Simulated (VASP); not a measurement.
The system is Al4In.

```
Al In
1.0
    -3.02428    3.02428    3.02428
     3.02428   -3.02428    3.02428
     3.02428    3.02428   -3.02428
Al In
4 1
Direct
  0.34960 0.34960 0.34960
  0.65040 0.00000 0.00000
  0.00000 0.00000 0.65040
  0.00000 0.65040 0.00000
  0.00000 0.00000 0.00000
```

| Quantity | Value |
| --- | --- |
| Program | VASP 6.6.1 |
| Task | relaxation of cell and atoms |
| Functional | PBE |
| Potentials or basis | VASP PAW PBE potentials, release 64 (Al, In_d) |
| Cutoff | 600 eV |
| k mesh | 4 × 4 × 4 |
| Occupations | gaussian, width 0.1 eV |
| Spin | no spin polarisation |

At the start: pressure 68.9 GPa; volume 22.13 Å³/atom.

Question: How do energy, volume and symmetry change on relaxing?

Answer: Over 22 steps the energy falls by 4458.7 meV/atom and the volume is 24.54 Å³/atom (+10.9 %); space group Im-3m (No. 229, to 0.05 Å).

The path:
| step | energy change (eV) | largest force (eV/Å) | pressure (GPa) | volume (Å³) |
| --- | --- | --- | --- | --- |
| 1 | 0.0000 | 20.7923 | 68.87 | 110.64 |
| 2 | -16.4109 | 0.2337 | -3.15 | 343.58 |
| 3 | -16.7105 | 0.1920 | -3.39 | 326.65 |
| 4 | -17.0301 | 0.1493 | -3.69 | 310.44 |
| 5 | -20.3475 | 0.2233 | -5.07 | 193.70 |
| 6 | -20.4183 | 2.0808 | 1.21 | 148.32 |
| 7 | -20.7959 | 0.6589 | -3.83 | 173.08 |
| 8 | -20.8290 | 1.0645 | -2.56 | 162.97 |
| 9 | -20.8363 | 0.9783 | -2.81 | 164.81 |
| 10 | -21.1930 | 1.0494 | -2.39 | 153.81 |
| 11 | -22.0057 | 1.1013 | 0.64 | 123.77 |
| 12 | -16.0459 | 3.2807 | 61.46 | 75.95 |
| 13 | -21.8339 | 1.4577 | 2.21 | 120.57 |
| 14 | -21.3216 | 0.6768 | 15.53 | 98.21 |
| 15 | -21.8416 | 1.4476 | 3.86 | 115.66 |
| 16 | -22.0707 | 0.8839 | 3.57 | 114.34 |
| 17 | -22.1774 | 0.0819 | 3.94 | 112.55 |
| 18 | -22.2611 | 0.0790 | 1.89 | 117.26 |
| 19 | -22.2920 | 0.0755 | 0.21 | 122.08 |
| 20 | -22.2924 | 0.0750 | 0.01 | 122.72 |
| 21 | -22.2930 | 0.0561 | 0.01 | 122.72 |
| 22 | -22.2937 | 0.0001 | 0.01 | 122.71 |

Final structure:
```yaml
crystal:
  lattice:
    - [-3.13048, 3.13048, 3.13048]
    - [3.13048, -3.13048, 3.13048]
    - [3.13048, 3.13048, -3.13048]
  atoms:
    - { symbol: Al, position: [0.50000, 0.50000, 0.50000] }
    - { symbol: Al, position: [0.50000, 0.00000, 0.00000] }
    - { symbol: Al, position: [0.00000, 0.00000, 0.50000] }
    - { symbol: Al, position: [0.00000, 0.50000, 0.00000] }
    - { symbol: In, position: [0.00000, 0.00000, 0.00000] }
```

Caveat: the k points lie up to 0.35 Å⁻¹ apart in the final cell.

The PBE cell relaxation behind this (5 atoms in its input) took 13 min of wall time on one MPI rank of AMD EPYC 7R13. Command: `mpirun -np 1 vasp_std > vasp.out`. The host was shared with other jobs.

A second look at the settings:

There is a warning in the output of the VASP run above:

```
Your highest band is occupied at some k-points! Unless you are
performing a calculation for an insulator or semiconductor, without
unoccupied bands, you have included TOO FEW BANDS!! Please increase
the parameter NBANDS in file INCAR to ensure that the highest band
is unoccupied at all k-points. It is always recommended to include
a few unoccupied bands to accelerate the convergence of
molecular-dynamics runs (even for insulators or semiconductors),
since the presence of unoccupied bands improves wavefunction
prediction and helps to suppress 'band-crossings'.
```

With 16 bands the highest one wasn't always empty. A run without an empty band can't tell whether further states should be occupied, and if they should, its results are off.

So the calculation was run again with this line in the INCAR, and nothing else changed:

```
NBANDS = 23
```

The warning no longer appears.

|  | first run | second run |
| --- | --- | --- |
| relaxed volume per atom (Å³) | 24.54 | 24.55 |

Here the values hardly move, which could only be known by checking.

Both runs used VASP 6.6.1, the later one in a build with local bug fixes. The second took 6.6 min on one core of an Intel Xeon 6975P-C, on a shared host.
